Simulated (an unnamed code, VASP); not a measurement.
# Cross-check of Te2Mo between VASP and the unnamed code, part 2 of 2

Aim: how closely do two programs agree when they are given the same cell, functional and k mesh? The cell is taken from a series of runs on this material, whose earlier steps may have relaxed, scaled, displaced or heated it; both programs get it as it stands.

VASP 6.6.1 and the unnamed code.

So far: The starting structure; VASP: G0W0 gap, PBE.

## 3. The unnamed code: G0W0 gap, PBE

Level of this step: the unnamed code beside VASP: G0W0 on Kohn-Sham DFT, plane waves, PBE (unnamed code).

The unnamed code runs on its PAW soft_1 files.

The same cell, functional and mesh now go to the unnamed code, which takes its cutoff from its data sets.

Contents of input.yaml:

```yaml
crystal:
  lattice:
    - [3.5182, 0.0, 0.0]
    - [-1.7591, 3.0468505756, 0.0]
    - [0.0, 0.0, 14.113336]
  atoms:
    - { symbol: Te, position: [0.3333333333, 0.6666666667, 0.6212835473] }
    - { symbol: Te, position: [0.6666666667, 0.3333333333, 0.1212835473] }
    - { symbol: Te, position: [0.3333333333, 0.6666666667, 0.8787164527] }
    - { symbol: Te, position: [0.6666666667, 0.3333333333, 0.3787164527] }
    - { symbol: Mo, position: [0.3333333333, 0.6666666667, 0.25] }
    - { symbol: Mo, position: [0.6666666667, 0.3333333333, 0.75] }
kpoints:
  mp_grid: { grid: [6, 6, 2] }
hamiltonian:
  xc: pbe
  pseudopotentials: { kind: paw, paw: { folder: soft_1 } }
scf:
  occupations: { method: fixed }
gw:
  n_empty_bands: 563
  ecut_chi: 140
  qp_bands: [v2, c2]
  qp_kpoints: band_edges
  screening: { model: contour_deformation }
```

On the command line:

```console
> dft run input.yaml --threads 4 --pin off --max-ram 138240MiB --backend cuda --events-out ev --progress --plain --runs-dir out --devices 1 --max-vram 26GiB
```

Numbers of over 12 decimals in the logs are rounded to 6 here.

The program printed:

```text
GPUs: using 1 of 1 available (devices: 1).
Engine: dft, x86_64-unknown-linux-gnu
Pseudopotentials: kind: paw
Pseudopotential: Te, paw, valence charge 16, recommended cutoff 420 eV (normal), soft_1/Te.paw
Pseudopotential: Mo, paw, valence charge 14, recommended cutoff 420 eV (normal), soft_1/Mo.paw
Functional definition: PBE
  parameter kappa = 0.804
  parameter beta = 0.066725
  exchange = pbe_x(kappa = kappa, mu = beta*pi^2/3)
  correlation = pbe_c(beta = beta)
device memory: the entry about to start is reckoned to put 3.4 GiB on a device that reports 59.8 GiB free (of which the cap on the GPU budget leaves the run 26.0 GiB)
GPU FFT provider: cuFFT
GPU libraries: cuBLAS 13.8.2, cuFFT 12.4.0, cuSOLVER 12.3.4
Crystal: 6 atoms, lattice volume = 151.287 Å³
Basis set: ecut = 420 eV, 2969 PW (Γ)
Bands: 56, of which v1, the nominal top of the filled ones, is band 46 counted from 1 (45 counted from 0)
Symmetry: 24 space group operations
Space group: P63/mmc (ITA 194), of the structure as read, at distance tolerance 5.3e-5 Å
k-points: 14 of 72
Non-local potential: Te, projectors of the file, l = 0: 2, l = 1: 2, l = 2: 2, l = 3: 1
Non-local potential: Mo, projectors of the file, l = 0: 3, l = 1: 2, l = 2: 2, l = 3: 1
PAW form: soft (Blöchl's): semilocal exchange-correlation on the pseudo side does not see the compensation charge
PAW one-centre angular grid: Te, 590 points (default); XC on 64 Gauss nodes
PAW one-centre angular grid: Mo, 590 points (default); XC on 64 Gauss nodes
Initial density: superposition of atomic densities (chi_scale 0.1, normalization cell, long waves kept (reshape's long-wave potential 0.01 eV rms))
Initial wavefunctions: pseudopotential atomic-orbital guess
GPU buffer pool allocated for 55296 grid points (all kernels)
GPU transforms: local potential and band sums: pruned to the plane-wave sphere, on 24×24×96
Functional: x = pbe(κ = 0.804, μ = 0.219515), c = pbe(β = 0.066725)
SCF iter   1: F=—  HF=-37835.334768 eV  |F-HF|=—  |Δ(HF+E_count)|=         —  Δρ=5.49e-2  dr2=6.64e0  ethr=3.10e-3  ⟨swp⟩=5.0  Hψ=2539  notcnv=0  defer=94
preconditioner: auto → Resta (q_TF=auto, 2.511 Å⁻¹)  ε∞=6.4  [insulator: Δε(μ)=0.793 eV  Ē_g=7.805 eV  n_scr=52 (ndim 8)  ℏωp=18.1 eV  f_vac=0.009  ε∞_Penn≈6.4]
SCF iter   2: F=—  HF=-37834.238774 eV  |F-HF|=—  |Δ(HF+E_count)|=    1.10e0  Δρ=2.14e-2  dr2=2.67e0  ethr=3.10e-3  ⟨swp⟩=3.0  Hψ=1388  notcnv=0  defer=97
SCF iter   3: F=—  HF=-37833.968137 eV  |F-HF|=—  |Δ(HF+E_count)|=   2.71e-1  Δρ=1.40e-2  dr2=4.38e-1  ethr=2.90e-3  ⟨swp⟩=2.0  Hψ=871  notcnv=0  defer=88
SCF iter   4: F=—  HF=-37833.868004 eV  |F-HF|=—  |Δ(HF+E_count)|=   1.00e-1  Δρ=2.03e-3  dr2=8.19e-3  ethr=4.76e-4  ⟨swp⟩=2.3  Hψ=1077  notcnv=0  defer=103
SCF iter   5: F=—  HF=-37833.869140 eV  |F-HF|=—  |Δ(HF+E_count)|=   1.14e-3  Δρ=7.21e-4  dr2=1.32e-3  ethr=8.90e-6  ⟨swp⟩=2.1  Hψ=1157  notcnv=0  defer=110
SCF iter   6: F=—  HF=-37833.869390 eV  |F-HF|=—  |Δ(HF+E_count)|=   2.49e-4  Δρ=2.31e-4  dr2=1.56e-4  ethr=1.43e-6  ⟨swp⟩=2.0  Hψ=1014  notcnv=0  defer=110
SCF iter   7: F=—  HF=-37833.869455 eV  |F-HF|=—  |Δ(HF+E_count)|=   6.58e-5  Δρ=6.06e-5  dr2=6.82e-6  ethr=1.70e-7  ⟨swp⟩=2.0  Hψ=952  notcnv=0  defer=82
SCF iter   8: F=—  HF=-37833.869465 eV  |F-HF|=—  |Δ(HF+E_count)|=   9.14e-6  Δρ=1.89e-5  dr2=6.37e-7  ethr=7.41e-9  ⟨swp⟩=2.7  Hψ=1366  notcnv=0  defer=40
SCF iter   9: F=-37833.869465 eV  HF=-37833.869465 eV  |F-HF|=1.42e-8  |Δ(HF+E_count)|=   6.03e-7  Δρ=5.25e-6  dr2=3.61e-8  ethr=1.09e-10  ⟨swp⟩=11.3  Hψ=3124  notcnv=0
SCF 1 converged in 9 iterations: F = -37833.869465 eV  dr2 = 3.61e-8
  greatest PAW one-centre occupation: 0.999 electrons in one spin orbital (limit 2), on the Mo atom at site 5 (counted from 0), in its partial waves of l = 0
device memory: the entry about to start is reckoned to put 4.3 GiB (of the 4.4 GiB reckoned in all, the device holds 0.1 GiB already) on a device that reports 70.1 GiB free (of which the cap on the GPU budget leaves the run 26.0 GiB)
NSCF: frozen V_eff on 14 k-points
the band table was solved once the SCF had ended and its energy, with any forces and stress, was formed, with the checks that follow a solve (3216 applications of the Hamiltonian). They found nothing against the state; the energy, forces and stress were not computed again (output.eigenvalues in the input reference)
device memory: the entry about to start is reckoned to put 7.4 GiB on a device that reports 70.2 GiB free (of which the cap on the GPU budget leaves the run 26.0 GiB)
NSCF: frozen V_eff on 14 k-points
G₀W₀ screening: q 1/14
[... further progress lines ...]
SCF converged after 9 iterations
Free energy (F): -37833.869465 eV
Harris-Foulkes:  -37833.869465 eV  (|F-HF|=1.42e-8)
Internal energy: -37833.869465 eV  (E = F + TS)
E sigma→0 (E₀):  -37833.869465 eV
Fermi energy:    12.233537 eV
--- Per-component energies (eV) ---
  E_band       = -1160.119303
  E_kinetic    = 1535.502862
  E_local      = -8925.506011  (includes V_loc(G=0)·N_el)
  E_nonlocal   = 564.891370
  E_hartree    = 4210.344709
  E_xc         = -842.282454
  E_vxc        = -847.348721  (∫ρ·V_xc dr)
  E_paw        = -25112.053744  (= ΣΔE_a)
  E_vpaw       = -1908.346836  (= ΣTr[D̂ρ^β])
  E_aug_tail   = 0.000467  (compensation charges beyond the density's cutoff)
  E_ewald      = -9264.766664
  E_smearing   = -0.000000  (= −TS)
  E_closure    = -0.000000  (closes the sum)
  Σ components = -37833.869465   (vs F -37833.869465, Δ=0.00e0)
--- Band table (eV; the first three rows and the last of 14) ---
  k-point 0: bands = [... 42 lower, 11.3157, 11.3157, 11.8530, 12.2311, 15.1936, 15.1936, 15.3187, 15.3187, ... 6 higher]
  k-point 1: bands = [... 42 lower, 11.2997, 11.2997, 12.1382, 12.1382, 15.2298, 15.2298, 15.2298, 15.2298, ... 6 higher]
  k-point 2: bands = [... 42 lower, 11.0731, 11.2933, 11.8238, 11.9492, 14.0602, 14.3414, 14.3471, 14.5966, ... 6 higher]
  k-point 13: bands = [... 42 lower, 10.2846, 10.2846, 12.0984, 12.0984, 13.2979, 13.2979, 13.8852, 13.8852, ... 6 higher]
--- G₀W₀: contour deformation, 7 samples at zero and on the imaginary axis and 1 off it, 72 q-points, 563 empty bands' worth ---
  eigenvalues of the whole cell's RPA ε∞ on this k-mesh (on a slab, of 1 + 4πα/V) = 10.3489, 19.4971, 19.4971; static W/v taken at q = 0 is 0.054080
  bands read: the sum over 609 bands ends inside a degenerate multiplet in 7 slots, whose members it reads at an even weight; the widest, k=1: bands 607 to 610 (counted from 1) at 3/4 each
  gw.qp_kpoints: band_edges: 13 of 14 stored k-points solved, in 1 pass; an edge of the gap read off the rows below is read off those points alone
    valence top: of the k-points left out ik 5 came nearest to being solved in a further pass, in band 46 (counted from 1, as in the quasiparticle table): it holds the edge there only if its correction is more favourable than any solved in that band by at least 0.720 eV; those differ by 0.481 eV
    conduction bottom: of the k-points left out ik 5 came nearest to being solved in a further pass, in band 47 (counted from 1, as in the quasiparticle table): it holds the edge there only if its correction is more favourable than any solved in that band by at least 0.459 eV; those differ by 0.297 eV
    ik  band        ε_KS         Σx   Σc(E_QP)       V_xc       Z   E_QP_lin       E_QP  E_QP is
     0    45     11.8530   -16.2007     1.1047   -14.6192  0.7639    11.3714    11.3762  root
     0    46     12.2311   -18.8169     0.3079   -18.4817  0.7216    12.2038    12.2038  root
     0    47     15.1936   -12.5959    -4.1314   -16.8023  0.7265    15.2688    15.2686  root
     0    48     15.1936   -12.5959    -4.1314   -16.8023  0.7265    15.2688    15.2686  root
     1    45     12.1382   -18.2242     0.5083   -17.5962  0.7302    12.0182    12.0185  root
     1    46     12.1382   -18.2242     0.5083   -17.5962  0.7302    12.0182    12.0185  root
     1    47     15.2298   -12.5745    -4.1570   -16.7983  0.7244    15.2967    15.2965  root
     1    48     15.2298   -12.5745    -4.1570   -16.7983  0.7244    15.2967    15.2965  root
     2    45     11.8238   -18.6576     0.6018   -18.0128  0.7191    11.7806    11.7807  root
     2    46     11.9492   -16.2696     1.0055   -14.8102  0.7653    11.4913    11.4953  root
     2    47     14.0602   -13.0373    -4.0385   -17.1911  0.7259    14.1759    14.1754  root
     2    48     14.3414   -13.5358    -4.1134   -17.8623  0.7384    14.5557    14.5545  root
     3    45     11.8591   -17.9220     0.7235   -17.0326  0.7330    11.6927    11.6932  root
     3    46     11.8591   -17.9220     0.7235   -17.0326  0.7330    11.6927    11.6932  root
     3    47     14.2151   -13.2436    -4.0795   -17.4573  0.7250    14.3499    14.3494  root
     3    48     14.2151   -13.2436    -4.0795   -17.4573  0.7250    14.3499    14.3494  root
     4    45     11.4425   -17.8534     1.0949   -16.5444  0.7296    11.2271    11.2284  root
     4    46     11.5792   -18.1902     0.9617   -17.0584  0.7290    11.4085    11.4092  root
     4    47     13.3927   -13.9992    -4.0385   -18.2755  0.7174    13.6318    13.6305  root
     4    48     13.7953   -14.3895    -3.9556   -18.5500  0.7147    14.0015    14.0002  root
     6    45     11.7321   -16.4863     0.9934   -15.1177  0.7534    11.3537    11.3568  root
     6    46     12.0035   -16.9221     0.8453   -15.7396  0.7549    11.6641    11.6662  root
     6    47     13.5771   -16.0926    -4.2157   -20.6718  0.6964    13.9444    13.9406  root
     6    48     13.6303   -15.8446    -4.2518   -20.4413  0.6975    13.9789    13.9753  root
[...]
12    45     12.0069   -17.8415     0.3125   -17.5217  0.7139    11.9996    11.9996  root
    12    46     12.2335   -18.5290     0.1432   -18.4128  0.7136    12.2605    12.2605  root
    12    47     13.2907   -15.3395    -4.0276   -19.6669  0.7052    13.5926    13.5905  root
    12    48     13.2907   -15.3395    -4.0276   -19.6669  0.7052    13.5926    13.5905  root
    13    45     12.0984   -18.0512     0.2242   -17.8339  0.7144    12.1053    12.1053  root
    13    46     12.0984   -18.0512     0.2242   -17.8339  0.7144    12.1053    12.1053  root
    13    47     13.2979   -15.3379    -4.0313   -19.6677  0.7053    13.5984    13.5963  root
    13    48     13.2979   -15.3379    -4.0313   -19.6677  0.7053    13.5984    13.5963  root
```

The job ended after 34 s (1 × NVIDIA H100 80GB HBM3 (shared by up to 3 runs) with 4 threads of AMD EPYC 7R13 (Zen 3), shared host; peak memory 2.3 GiB).

Reading the cycles: dr2 is the Hartree energy of the density residual (eV), the measure of convergence; HF is the Harris–Foulkes estimate of the energy, which meets the free energy F at convergence.

## 4. Side by side

Known differences besides the potentials themselves: fixed occupations in the unnamed code, narrow Gaussian smearing in VASP; the data sets hold 92 valence electrons in the unnamed code (on its PAW soft_1 files) and 52 in VASP; the cutoff is 420 eV in the unnamed code and 370 eV in VASP; the unnamed code integrates over frequency by contour deformation, VASP on a grid of NOMEGA points; the unnamed code's G0W0 levels solve the quasiparticle equation, VASP's are linearised. Total energies have different zeros and are not compared.

Both answers:

```csv
quantity,unnamed code,VASP,difference
G0W0 gap on the mesh (eV),0.99,1.07,-0.08
Kohn-Sham gap under it (eV),0.87,0.86,0.00
```

VASP's log warns that its frequency grid doesn't suit quasiparticle energies on this mesh.

## 5. Outcome

| Property | Result |
| --- | --- |
| difference in G0W0 gap on the mesh (G0W0 gap, PBE) | -0.080 eV |

The difference in G0W0 gap on the mesh is -0.080 eV (G0W0 gap, PBE). The data sets hold unlike numbers of valence electrons (92 in the unnamed code and 52 in VASP), so part of the differences comes from the potentials. Such differences can come from data sets, numerical settings and the points named under the comparisons, not from the functional's error against experiment.

## Going back to the frequency grid

The run discussed here is from an earlier part, so its input isn't shown above.

One thing was left open. The log of VASP's G0W0 run says:

```text
 -----------------------------------------------------------------------------
|                                                                             |
|           W    W    AA    RRRRR   N    N  II  N    N   GGGG   !!!           |
|           W    W   A  A   R    R  NN   N  II  NN   N  G    G  !!!           |
|           W    W  A    A  R    R  N N  N  II  N N  N  G       !!!           |
|           W WW W  AAAAAA  RRRRR   N  N N  II  N  N N  G  GGG   !            |
|           WW  WW  A    A  R   R   N   NN  II  N   NN  G    G                |
|           W    W  A    A  R    R  N    N  II  N    N   GGGG   !!!           |
|                                                                             |
|     Automatic setting of frequency mesh for GW failed. Frequency mesh       |
|     properly not suitable for determining QP energies. Consider             |
|     increasing number of kpoints.                                           |
|                                                                             |
 -----------------------------------------------------------------------------
```

With NOMEGA = 64 and the range left to VASP, the grid reaches 207 eV, and near 10 eV its points lie 0.57 eV apart. Its first step, 0.67 eV, is too large beside a starting gap of 0.86 eV. The warning suggests more k points, but the grid itself can be refined on the same mesh. Unless CSHIFT is set, fewer frequencies also mean a wider broadening of the response, and a wide broadening shifts the quasiparticle levels.

The rerun takes more frequencies, sets the end of the grid's dense part (OMEGAMAX), and fixes CSHIFT so that grid and broadening can be tested one at a time. After a fresh ground state and empty bands, the GW step runs with these changes:

```diff
-NOMEGA = 64
+NOMEGA = 384
+MAXMEM = 1400
+OMEGAMAX = 30
+CSHIFT = 0.2
```

MAXMEM only caps each rank's memory. Started by `mpirun -np 16 vasp_std`, it gives these band edges in OUTCAR:

```text
 k-point   7 :       0.3333    0.3333    0.0000
  band No.  KS-energies  QP-energies   sigma(KS)   V_xc(KS)     V^pw_x(r,r')   Z            occupation Imag(sigma)
    ...
     26       7.9346       7.9725     -15.5105     -15.5640     -15.6710       0.7097       2.0000       0.0047
    ...
 k-point   5 :       0.1667    0.1667    0.0000
  band No.  KS-energies  QP-energies   sigma(KS)   V_xc(KS)     V^pw_x(r,r')   Z            occupation Imag(sigma)
    ...
     27       8.8015       8.9665     -13.5758     -13.8017     -10.0823       0.7300       0.0000      -0.0525
```

All runs of the test:

| run | NOMEGA | OMEGAMAX (eV) | CSHIFT (eV) | spacing near 10 eV (eV) | grid warning | gap (eV) |
| --- | --- | --- | --- | --- | --- | --- |
| first run | 64 | default | default | 0.57 | yes | 1.070 |
| the same again | 64 | default | default | 0.57 | yes | 1.070 |
| test | 192 | 30 | 0.4 | 0.30 | no | 1.009 |
| test | 192 | 30 | 0.2 | 0.30 | no | 0.998 |
| rerun | 384 | 30 | 0.2 | 0.15 | no | 0.994 |

Doubling the grid from 192 to 384 points moves the gap by 5 meV, and the warning is gone. Halving the broadening from 0.4 to 0.2 eV moves it by 11 meV. The rerun is thus converged in the frequency integration to about 0.02 eV. Differences are taken before rounding. The first run was on 16 MPI ranks of AMD EPYC 7R43 (Zen 3), shared host. The new runs used another build of VASP 6.6.1, on 16 MPI ranks of AMD EPYC (Zen 4) in a virtual machine, shared host.

The quasiparticle gap on this mesh is 0.99 eV, not 1.07 eV: the first grid put it 0.08 eV (8 %) too high. The GW correction to the starting gap is +0.13 eV in place of +0.21 eV. Anything else that rests on VASP's first quasiparticle levels still carries the first grid's error. The reruns keep the bands, response cutoff and k mesh of the first, so they say nothing about convergence in those.

Beside the unnamed code, whose run is unchanged:

| quantity (eV) | unnamed code | VASP, first | VASP, rerun | difference, first | difference, rerun |
| --- | --- | --- | --- | --- | --- |
| G0W0 gap | 0.99 | 1.07 | 0.99 | -0.08 | 0.00 |

The two programs' G0W0 gaps were 0.08 eV apart, and now agree to 0.01 eV. Most of the first difference came from VASP's frequency grid.

[Lines on the potential files, build, host, timing and source positions are cut from VASP's logs without a mark.]

[Logs are printed without paths, hosts, clocks, repeated set-up lines and the standing remarks that a program may print on its own settings, such as how far it seeks lower states.]

[Hosts, paths, dates, database ids (printed as entryN), source tags and the programs' standing remarks are cut or masked in the printed files.]
